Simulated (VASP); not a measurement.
# ZnSe (F-43m) in VASP: notebook, part 2 of 2

VASP 6.6.1.

### 3 Dielectric tensor, r2SCAN (strain +4.0%)

The input, INCAR:

```
ALGO = Normal
EDIFF = 1E-8
ENCUT = 520
ISIF = 2
ISMEAR = 0
LASPH = T
LCALCEPS = T
LCHARG = F
LMIXTAU = T
LREAL = F
LWAVE = F
METAGGA = R2SCAN
NELM = 100
PREC = Accurate
SIGMA = 0.01
```

The input, KPOINTS:

```
k-points
0
Gamma
  6 6 6
```

The input, POSCAR:

```
ZnSe
1.0
    0.0000000000      2.9457175118      2.9457175118
    2.9457175118      0.0000000000      2.9457175118
    2.9457175118      2.9457175118      0.0000000000
Zn Se
1 1
Direct
    0.0000000000      0.0000000000      0.0000000000
    0.2500000000      0.2500000000      0.2500000000
```

Potentials or basis: VASP PAW PBE potentials, release 64 (Zn, Se).

Run with:

```
cat potpaw_PBE.64/Zn/POTCAR potpaw_PBE.64/Se/POTCAR > POTCAR
mpirun -np 1 vasp_std > vasp.out
```

OUTCAR:

```text
EDIFF = 1E-8
   ENCUT = 520
   ISIF = 2
   ISMEAR = 0
   LASPH = T
   LREAL = F
   METAGGA = R2SCAN
   NELM = 100
   PREC = Accurate

 ion  position               nearest neighbor table
   1  0.000  0.000  0.000-   2 2.55   2 2.55   2 2.55   2 2.55
   2  0.250  0.250  0.250-   1 2.55   1 2.55   1 2.55   1 2.55

  LATTYP: Found a face centered cubic cell.
 ALAT       =     5.8914350236

  Lattice vectors:

 A1 = (   0.0000000000,   2.9457175118,   2.9457175118)
 A2 = (   2.9457175118,   0.0000000000,   2.9457175118)
 A3 = (   2.9457175118,   2.9457175118,   0.0000000000)

Analysis of symmetry for initial positions (statically):
=====================================================================
 Subroutine PRICEL returns:
 Original cell was already a primitive cell.

 Routine SETGRP: Setting up the symmetry group for a
 face centered cubic supercell.

 Subroutine GETGRP returns: Found 24 space group operations
 (whereof 24 operations were pure point group operations)
 out of a pool of 48 trial point group operations.
[... 567 lines left out ...]

 PIEZOELECTRIC TENSOR (including local field effects) (C/m^2)
          XX          YY          ZZ          XY          YZ          ZX
  --------------------------------------------------------------------------------
  x    -0.00000     0.00000     0.00000    -0.00000    -0.72411     0.00000
  y    -0.00000     0.00000    -0.00000     0.00000    -0.00000    -0.72411
  z     0.00000     0.00000     0.00000    -0.72411     0.00000    -0.00000

 BORN EFFECTIVE CHARGES (including local field effects) (in |e|, cummulative output)
 ---------------------------------------------------------------------------------
 ion    1
    1     2.22204     0.00000     0.00000
    2    -0.00000     2.22204     0.00000
    3     0.00000     0.00000     2.22204
 ion    2
    1    -2.22204    -0.00000    -0.00000
    2     0.00000    -2.22204    -0.00000
    3    -0.00000    -0.00000    -2.22204

  FORCE on cell =-STRESS in cart. coord.  units (eV):
  Direction    XX          YY          ZZ          XY          YZ          ZX
  --------------------------------------------------------------------------------------
  -------------------------------------------------------------------------------------
  Total       -1.8604450     -1.8604450     -1.8604450      0.0000000      0.0000000      0.0000000
  in kB      -58.3074627    -58.3074627    -58.3074627      0.0000000      0.0000000      0.0000000
  external PRESSURE =     -58.3074627 kB  Pullay stress =       0.0000000 kB

 VOLUME and BASIS-vectors are now :
 -----------------------------------------------------------------------------
  energy-cutoff  :      520.00
  volume of cell :       51.12
      direct lattice vectors                 reciprocal lattice vectors
     0.000000000  2.945717512  2.945717512    -0.169737932  0.169737932  0.169737932
     2.945717512  0.000000000  2.945717512     0.169737932 -0.169737932  0.169737932
     2.945717512  2.945717512  0.000000000     0.169737932  0.169737932 -0.169737932

 POSITION                                       TOTAL-FORCE (eV/Angst)
 -----------------------------------------------------------------------------------
      0.00000      0.00000      0.00000         0.000000      0.000000      0.000000
      1.47286      1.47286      1.47286        -0.000000     -0.000000     -0.000000
 -----------------------------------------------------------------------------------
    total drift:                                0.000021      0.000021      0.000021

  FREE ENERGIE OF THE ION-ELECTRON SYSTEM (eV)
  ---------------------------------------------------
  free  energy   TOTEN  =       -24.7910404822 eV

  energy  without entropy=      -24.7910404822  energy(sigma->0) =      -24.79104048
```

Run time: 34 min. Hardware: 1 thread of AMD EPYC 9R45 (Zen 5), shared host; peak memory 0.33 GiB.

Results:

- Band gap on the k mesh: 1.38 eV, direct
- Electronic dielectric tensor (diagonal): 6.46
- Born charges (mean of the diagonal): Zn +2.22; Se -2.22 e

Levels at points of the mesh, in eV from the valence-band top:
```tsv
k point	band 7	band 8	band 9	band 10	band 11	band 12
(0.00, 0.00, 0.00)	0.00	0.00	0.00	1.38	6.33	6.33
(0.50, 0.00, 0.00)	-4.58	-0.72	-0.72	2.82	6.86	6.86
(0.50, 0.50, 0.00)	-4.29	-1.84	-1.84	3.56	3.82	10.64
```

Electronic dielectric tensor:
```
6.46 0.00 0.00
0.00 6.46 0.00
0.00 0.00 6.46
```

Born effective charge tensors (e):
atom 1, Zn
```
2.22 0.00 0.00
0.00 2.22 0.00
0.00 0.00 2.22
```
atom 2, Se
```
-2.22  0.00  0.00
 0.00 -2.22  0.00
 0.00  0.00 -2.22
```

Dipole moments of the cell (e·Å, modulo the quantum; the electronic one includes what the last applied field induces): ionic 8.837, 8.837, 8.837; electronic 0.017, 0.017, 0.033

Caveat: the cell differs from its parent crystal (strain +4.0%); the PAW data sets were made with another functional, which shifts forces and pressure a little.

A second look at the settings:

The output of one of the VASP runs behind these results (ZnSe, r2SCAN, 6×6×6 mesh) holds a warning:

```
One or more components of EFIELD_PEAD are too large for comfort. In
all probability, you are too near to the onset of Zener tunneling.
Possible SOLUTIONS:
) Choose a smaller electric field.
) Use a less dense grid of k-points.
```

The finite field is too strong for this gap and k mesh. Near the onset of Zener tunnelling the polarised state is no longer stable, and the response needn't be linear. A weaker field also needs a tight EDIFF, as the signal shrinks with it.

So the calculation was run again with this line in the INCAR, all else as before:

```
EFIELD_PEAD = 0.002 0.002 0.002
```

The warning no longer appears.

|  | first run | second run |
| --- | --- | --- |
| electronic dielectric constant, mean of the diagonal | 6.46 | 6.43 |
| largest Born charge in size, mean of the diagonal (e) | 2.22 | 2.22 |

Here the values hardly move, which could only be known by checking.

Both runs used VASP 6.6.1, the later one in a build with local bug fixes. The second took 13 min on one core of an Intel Xeon 6975P-C, on a shared host.
